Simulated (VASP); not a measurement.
# GW-BSE spectrum of NaCl, part 3 of 3

Aim: the optical spectrum of NaCl with the electron-hole interaction. The cell is of the rock-salt type, one of the forms listed for this formula. The start is a cell from a database of measured crystal structures.

VASP 6.6.1, plane waves and PAW; the level of theory is named at each step.

So far, quasiparticle gap on the mesh (eV): step 4 (G0W0) 7.90.

The database entry behind the starting cell differs from later determinations by our own check (an axis about 0.4 % short against later determinations), so it need not match the best structure at ambient conditions.

### Step 5. BSE, Tamm-Dancoff

This step: BSE on G0W0 on PBE; plane waves and PAW (Cl_GW, Na_sv_GW) (VASP 6.6.1).

The Bethe-Salpeter equation adds the screened attraction of electron and hole to the quasiparticle pairs; ANTIRES = 0 leaves out the coupling to antiresonant pairs.

Input file INCAR:

```
SYSTEM = NaCl
PREC = Accurate
ENCUT = 400
ISMEAR = 0
SIGMA = 0.01
LREAL = .FALSE.
GGA = PE
NBANDS = 104
ALGO = BSE
NBANDSO = 3
NBANDSV = 4
OMEGAMAX = 25
NEDOS = 1000
CSHIFT = 0.1
PRECFOCK = Fast
LWAVE = .FALSE.
LCHARG = .FALSE.
ENCUTGW = 100
ANTIRES = 0
```

Input file POSCAR:

```
NaCl
1.0
    0.0000000000      2.8100000000      2.8100000000
    2.8100000000      0.0000000000      2.8100000000
    2.8100000000      2.8100000000      0.0000000000
Cl Na
1 1
Direct
    0.5000000000      0.5000000000      0.5000000000
    0.0000000000      0.0000000000      0.0000000000
```

Input file KPOINTS:

```
Automatic mesh
0
Gamma
6 6 6
0 0 0
```

The projector-augmented-wave data sets are Cl_GW and Na_sv_GW (PBE family, release 64).

On the command line:

```console
$ mpirun -np 8 vasp_std
```

Output:

```text
[banner, memory and clock lines left out]
running    8 mpi-ranks, on    1 nodes
 distrk:  each k-point on    8 cores,    1 groups
 distr:  one band on    1 cores,    8 groups

 POSCAR found type information on POSCAR ClNa
 POSCAR found :  2 types and       2 ions
|                                                                             |
|           W    W    AA    RRRRR   N    N  II  N    N   GGGG   !!!           |
|           W    W   A  A   R    R  NN   N  II  NN   N  G    G  !!!           |
|           W    W  A    A  R    R  N N  N  II  N N  N  G       !!!           |
|           W WW W  AAAAAA  RRRRR   N  N N  II  N  N N  G  GGG   !            |
|           WW  WW  A    A  R   R   N   NN  II  N   NN  G    G                |
|           W    W  A    A  R    R  N    N  II  N    N   GGGG   !!!           |
|                                                                             |
|     For optimal performance we recommend to set                             |
|       NCORE = 2 up to number-of-cores-per-socket                            |
|     NCORE specifies how many cores store one orbital (NPAR=cpu/NCORE).      |
|     This setting can greatly improve the performance of VASP for DFT.       |
|     The default, NCORE=1 might be grossly inefficient on modern             |
|     multi-core architectures or massively parallel machines. Do your [...]  |
|     Unfortunately you need to use the default for GW and RPA                |
|     calculations (for HF NCORE is supported but not extensively tested      |
|     yet).                                                                   |
|                                                                             |

|                                                                             |
|           W    W    AA    RRRRR   N    N  II  N    N   GGGG   !!!           |
|           W    W   A  A   R    R  NN   N  II  NN   N  G    G  !!!           |
|           W    W  A    A  R    R  N N  N  II  N N  N  G       !!!           |
|           W WW W  AAAAAA  RRRRR   N  N N  II  N  N N  G  GGG   !            |
|           WW  WW  A    A  R   R   N   NN  II  N   NN  G    G                |
|           W    W  A    A  R    R  N    N  II  N    N   GGGG   !!!           |
|                                                                             |
|     The default for ENCUTGWSOFT is different in this version of VASP.       |
|     please manually set ENCUTGWSOFT =100 in the INCAR file.                 |
|                                                                             |

 LDA part: xc-table for (Slater+PW92), standard interpolation
 found WAVECAR, reading the header
 POSCAR, INCAR and KPOINTS ok, starting setup
 FFT: planning ... GRIDC
 FFT: planning ... GRID_SOFT
 FFT: planning ... GRID
 reading WAVECAR
 the WAVECAR file was read successfully
 initial charge from wavefunction
 available memory per node:    134.21 GB, setting MAXMEM to    137435

 The Fermi energy was updated, please check that it is located mid-gap
 values below the HOMO (VB) or above the LUMO (CB) will cause erroneous energies
 E-fermi :   1.2815

 the WAVEDER file was read successfully
 responsefunction array rank=     120

 min. memory requirement per mpi rank    130.6 MB, per node   1044.6 MB

 Doing            0  frequencies on each core in blocks of            0
 Found all WFULLXXXX.tmp files
 reading now WFULL0001.tmp
 reading now WFULL0002.tmp
 reading now WFULL0003.tmp
 reading now WFULL0004.tmp
 reading now WFULL0005.tmp
 reading now WFULL0006.tmp
 reading now WFULL0007.tmp
 reading now WFULL0008.tmp
 reading now WFULL0009.tmp
 reading now WFULL0010.tmp
 reading now WFULL0011.tmp
 reading now WFULL0012.tmp
 reading now WFULL0013.tmp
 reading now WFULL0014.tmp
 reading now WFULL0015.tmp
 reading now WFULL0016.tmp
 parallelization over k-points
 Using distributed matrix
 Using distributed eigensolver
 allocating two-electron 4 orbital integral table    3    4    3    4
 BSE setting up matrix
 available memory per node:    134.08 GB, setting MAXMEM to    137296
 Calculate matrix elements of the BSE Hamiltonian:
 Workload is divided into blocks of two-electron 4 orbital integrals computed in
  parallel.
 Each block/integral has dimensions  of (   3,   4,   3,   4) orbitals
 Total number of blocks/integrals:                23436
 Number of spins:                                     1
 Number of kpoints:                                 216
 Spin channel:                                        1
  Number of blocks of unoccupied bands:               1
  Number of blocks of occupied bands:                 1
 Number of rows/columns of blocks:                  216

                                                        Time (sec)
               Integrals                 Ranks       Real         CPU
  [         1 -       1728/     23436]     8         1.13        0.00
  [      1729 -       3456/     23436]     8         2.27        0.00
  [      3457 -       5184/     23436]     8         3.40        0.00
  [      5185 -       6912/     23436]     8         4.55        0.00
  [      6913 -       8640/     23436]     8         5.72        0.00
  [      8641 -      10368/     23436]     8         6.85        0.00
  [     10369 -      12096/     23436]     8         7.95        0.00
  [     12097 -      13824/     23436]     8         9.04        0.00
  [     13825 -      15552/     23436]     8        10.15        0.00
  [     15553 -      17280/     23436]     8        11.30        0.00
  [     17281 -      19008/     23436]     8        12.46        0.00
  [     19009 -      20736/     23436]     8        13.60        0.00
  [     20737 -      22464/     23436]     8        14.73        0.00
  [     22465 -      23328/     23436]     8        15.28        0.00
  [     23329 -      23436/     23436]     8        15.41        0.00

 BSE redistributing all elements
 BSE diagonalizing matrix PDSYEVX_ZHEEVX_DESC
 BSE calculating oscillator strength
```

It took 20 s on 8 MPI ranks of Intel Xeon Platinum 8559C (Emerald Rapids), shared host; peak memory 2.1 GiB.

OUTCAR, selected parts (step 5):

```text
   NELECT =      16.0000    total number of electrons

 E-fermi :   1.2815

[... 8 parts as in an earlier step ...]

[... 2 further parts left out ...]
```

This step gave:

| Quantity | Value |
| --- | --- |
| lowest excitation | 6.904 eV |
| direct gap less the lowest excitation | 0.9914 eV |

The imaginary dielectric function, xx has structure finer than the step of the table below, so its rows give means over 0.5 eV, whole bins alone (the curve runs from 0 to 25 eV). Peaks (eV: height): 6.88: 6.00, 7.56: 8.51, 8.76: 6.33, 10.34: 4.46, 11.39: 3.87, 12.59: 4.03.

From 3 filled and 4 empty bands alone, without any pair above OMEGAMAX = 25 eV, so strength is missing wherever others contribute; lines are broadened by CSHIFT, which also makes the tail under the first line. The imaginary dielectric function, xx by photon energy; means over each step:

```
photon energy (eV)  imaginary dielectric function, xx
               0.5                            0.00163
               1.0                            0.00331
               1.5                            0.00514
               2.0                            0.00726
               2.5                            0.00972
               3.0                             0.0128
               3.5                             0.0168
               4.0                             0.0223
               4.5                             0.0306
               5.0                             0.0441
               5.5                             0.0703
               6.0                              0.140
               6.5                              0.646
               7.0                               3.12
               7.5                               4.18
               8.0                               1.04
               8.5                               2.39
               9.0                               2.95
               9.5                               1.57
              10.0                               2.90
              10.5                               3.31
              11.0                               2.76
              11.5                               3.11
              12.0                               2.12
              12.5                               3.03
              13.0                               2.25
              13.5                               2.01
              14.0                               1.44
              14.5                               1.65
              15.0                              0.758
              15.5                              0.443
              16.0                              0.338
              16.5                              0.256
              17.0                             0.0585
              17.5                             0.0593
              18.0                             0.0223
              18.5                             0.0164
              19.0                             0.0132
              19.5                             0.0110
              20.0                            0.00938
              20.5                            0.00812
              21.0                            0.00709
              21.5                            0.00626
              22.0                            0.00557
              22.5                            0.00500
              23.0                            0.00449
              23.5                            0.00406
              24.0                            0.00371
              24.5                            0.00339
```

Some of the lowest 40 states alone, with states under 2.5 meV apart joined, scaled to the strongest line shown. Exciton lines, with heights relative to the strongest:

```
position (eV)  lines merged  oscillator strength
        6.904             3                   72
        7.570             3                  100
        7.945             3                  0.0
        7.966             2                  0.0
        8.050             3                  0.0
        8.078             3                  0.0
        8.081             2                  0.0
        8.362             3                   19
        8.409             3                  0.0
        8.466             3                  0.0
        8.479             3                  0.0
        8.572             1                  0.0
        8.646             3                  1.9
        8.688             1                  0.0
        8.692             3                  0.0
```

The lowest excitation lies at 6.904 eV, -991 meV against the direct gap of these orbitals. No second mesh in this session tests these energies, peaks and heights.

### Step 6. Independent quasiparticles

This step: BSE on G0W0 on PBE, independent quasiparticles; plane waves and PAW (Cl_GW, Na_sv_GW) (VASP 6.6.1).

With LADDER and LHARTREE off the pairs don't interact at all, so the lowest line must equal the direct gap.

INCAR, as its differences from that of step 5:

```diff
@@ -19 +19,3 @@
 ANTIRES = 0
+LADDER = .FALSE.
+LHARTREE = .FALSE.
```

POSCAR is that of step 5.

KPOINTS is that of step 5.

On the command line:

```console
$ mpirun -np 8 vasp_std
```

Output:

```text
[banner, memory and clock lines left out]
 LDA part: xc-table for (Slater+PW92), standard interpolation
 found WAVECAR, reading the header
 POSCAR, INCAR and KPOINTS ok, starting setup
 FFT: planning ... GRIDC
 FFT: planning ... GRID_SOFT
 FFT: planning ... GRID
 reading WAVECAR
 the WAVECAR file was read successfully
 initial charge from wavefunction
 available memory per node:    134.41 GB, setting MAXMEM to    137633

 Doing            0  frequencies on each core in blocks of            0
 parallelization over k-points
 Using distributed matrix
 Using distributed eigensolver
 allocating two-electron 4 orbital integral table    3    4    3    4
 BSE setting up matrix
 available memory per node:    134.32 GB, setting MAXMEM to    137541
 Calculate matrix elements of the BSE Hamiltonian:
 Workload is divided into blocks of two-electron 4 orbital integrals computed in
  parallel.
 Each block/integral has dimensions  of (   3,   4,   3,   4) orbitals
 Total number of blocks/integrals:                23436
 Number of spins:                                     1
 Number of kpoints:                                 216
 Spin channel:                                        1
  Number of blocks of unoccupied bands:               1
  Number of blocks of occupied bands:                 1
 Number of rows/columns of blocks:                  216

                                                        Time (sec)
               Integrals                 Ranks       Real         CPU
  [         1 -       1728/     23436]     8         0.08        0.00
  [      1729 -       3456/     23436]     8         0.16        0.00
  [      3457 -       5184/     23436]     8         0.24        0.00
  [      5185 -       6912/     23436]     8         0.32        0.00
  [      6913 -       8640/     23436]     8         0.40        0.00
  [      8641 -      10368/     23436]     8         0.48        0.00
  [     10369 -      12096/     23436]     8         0.56        0.00
  [     12097 -      13824/     23436]     8         0.64        0.00
  [     13825 -      15552/     23436]     8         0.72        0.00
  [     15553 -      17280/     23436]     8         0.80        0.00
  [     17281 -      19008/     23436]     8         0.88        0.00
  [     19009 -      20736/     23436]     8         0.96        0.00
  [     20737 -      22464/     23436]     8         1.05        0.00
  [     22465 -      23328/     23436]     8         1.09        0.00
  [     23329 -      23436/     23436]     8         1.10        0.00

[... 7 parts as in an earlier step ...]
```

Wall time 5.4 s (8 MPI ranks); peak memory 1.9 GiB.

OUTCAR, selected parts (step 6):

```text
   NELECT =      16.0000    total number of electrons

 E-fermi :   1.2815

[... 8 parts as in an earlier step ...]

[... 2 further parts left out ...]
```

This step gave:

```
lowest excitation : 7.895 eV
```

The imaginary dielectric function, xx has structure finer than the step of the table below, so its rows give means over 1 eV, whole bins alone (the curve runs from 0 to 25 eV). Peaks (eV: height): 10.6: 3.28, 11.1: 4.67, 12.0: 3.89, 12.5: 5.71, 14.1: 4.55, 14.6: 4.35, 15.5: 3.82.

From 3 filled and 4 empty bands alone, without any pair above OMEGAMAX = 25 eV, so strength is missing wherever others contribute; lines are broadened by CSHIFT, which also makes the tail under the first line. Table of imaginary dielectric function, xx by photon energy; means over each step:

photon energy (eV), imaginary dielectric function, xx and a bar:
```
        1       0.00 
        2       0.00 
        3       0.01 
        4       0.01 
        5       0.01 
        6       0.02 
        7       0.04 
        8       0.20 ##
        9       0.89 #######
       10       1.41 ###########
       11       3.00 #######################
       12       3.45 ##########################
       13       3.47 ###########################
       14       3.93 ##############################
       15       2.87 ######################
       16       1.31 ##########
       17       0.64 #####
       18       0.10 #
       19       0.03 
       20       0.02 
       21       0.01 
       22       0.01 
       23       0.01 
       24       0.01
```

The lowest excitation lies at 7.895 eV, +991 meV against the Tamm-Dancoff singlet. No second mesh in this session tests these energies, peaks and heights.

### Step 7. Summary

This step: BSE on G0W0 on PBE; plane waves and PAW (VASP 6.6.1).

Derived from the runs above.

Cost is wall time times ranks on a shared host, for this step alone, without the steps before it. Excitations by level:

```
                     level  first excitation (eV)  cost (core minutes)
         BSE, Tamm-Dancoff                  6.904                 2.67
independent quasiparticles                  7.895                 0.72
```

### Step 8. Outcome

```yaml
bse_tamm_dancoff: lowest vertical excitation 6.904 eV; direct gap 7.895 eV
independent_quasiparticles: lowest vertical excitation 7.895 eV; direct gap 7.895 eV
```

The Bethe-Salpeter equation puts the lowest vertical singlet excitation at 6.904 eV, 0.99 eV below the direct gap of 7.895 eV; the states within 10 meV of it carry 72 % of the strength of the strongest such group among the lowest 40 states. Attraction and local fields together move the centre of weight of eps2 xx over the computed range by -2.30 eV against the run of independent quasiparticles. The spectra were run on one mesh, so the distance from the gap isn't shown to be converged; coarse meshes tend to overstate it. Bands, response cutoff and mesh of the GW step weren't tested in this session. Only the bands set by NBANDSO and NBANDSV form pairs, and any pair above OMEGAMAX = 25 eV is dropped, so the spectrum is that of this window; the window can cut degenerate bands. Not tabulated here, as repeats of values shown or as unfit to read for their mesh, reference level or band range: eps2 curves (empty bands); eps1 curves and static values (BSE, empty bands, independent quasiparticles); line lists of runs without attraction (independent quasiparticles).

### A fault in the set-up: too few frequencies

The run discussed here is from an earlier part, so its input isn't shown above.

One setting of the G0W0 run needs a second look, although the log doesn't warn of it: the frequency grid. With NOMEGA = 48 and the range left to VASP, the grid reaches 189 eV, and near 10 eV its points lie 1.51 eV apart. A coarse grid also brings a wide broadening, because the default CSHIFT goes as OMEGAMAX/NOMEGA, and that shifts the quasiparticle levels.

The rerun takes more frequencies, sets the end of the grid's dense part (OMEGAMAX), and fixes CSHIFT so that grid and broadening can be tested one at a time. After a fresh ground state and empty bands, the GW step runs with these changes:

```diff
-NOMEGA = 48
+NOMEGA = 384
+MAXMEM = 1400
+OMEGAMAX = 30
+CSHIFT = 0.2
```

MAXMEM only caps each rank's memory. Started by `mpirun -np 8 vasp_std`, it gives these band edges in OUTCAR:

```text
 k-point   1 :       0.0000    0.0000    0.0000
  band No.  KS-energies  QP-energies   sigma(KS)   V_xc(KS)     V^pw_x(r,r')   Z            occupation Imag(sigma)
    ...
      8      -0.8754      -2.6539     -16.7629     -14.5356     -18.8681       0.7985       2.0000       0.0265
      9       4.2803       5.1954      -7.0999      -8.1647      -4.1182       0.8595       0.0000      -0.0298
```

The series that tests it:

| run | NOMEGA | OMEGAMAX (eV) | CSHIFT (eV) | spacing near 10 eV (eV) | gap (eV) | wall time |
| --- | --- | --- | --- | --- | --- | --- |
| first run | 48 | default | default | 1.51 | 7.895 | 98 s |
| the same again | 48 | default | default | 1.51 | 7.895 | 2 min |
| test | 192 | 30 | 0.4 | 0.30 | 7.853 | 2.3 min |
| test | 192 | 30 | 0.2 | 0.30 | 7.857 | 2.1 min |
| rerun | 384 | 30 | 0.2 | 0.15 | 7.849 | 2.1 min |

Doubling the grid from 192 to 384 points moves the gap by 7 meV. Halving the broadening from 0.4 to 0.2 eV moves it by 4 meV. So the frequency integration is now good to about 0.02 eV. Differences are taken before rounding. The first run was on 8 MPI ranks of Intel Xeon Platinum 8559C (Emerald Rapids), shared host. The new runs used another build of VASP 6.6.1, on 8 MPI ranks of AMD EPYC (Zen 3) in a virtual machine, shared host.

The Bethe-Salpeter steps read the quasiparticle levels and the screening, so they were run again on the new ones:

| step | lowest excitation, first (eV) | rerun (eV) | below the direct gap, first (eV) | below it, rerun (eV) | wall time |
| --- | --- | --- | --- | --- | --- |
| BSE, Tamm-Dancoff | 6.904 | 6.861 | 0.991 | 0.989 | 20 s → 35 s |
| independent quasiparticles | 7.895 | 7.849 | 0.000 | 0.000 | 5.4 s → 8.9 s |

The quasiparticle gap on this mesh is 7.85 eV, not 7.90 eV: the first grid put it 0.05 eV too high. Any other number above that rests on the quasiparticle levels is still that of the coarse grid. The reruns keep the bands, response cutoff and k mesh of the first, so they say nothing about convergence in those.

[Lines on the potential files, build, host, timing and source positions are cut from VASP's logs without a mark.]

[Logs are printed without paths, hosts, clocks, repeated set-up lines and the standing remarks that a program may print on its own settings, such as how far it seeks lower states.]

[Hosts, paths, dates, database ids (printed as entryN), source tags and the programs' standing remarks are cut or masked in the printed files.]

[Pressures printed for these runs are not shown converged in the cutoff: they can be off by several GPa and have the wrong sign.]
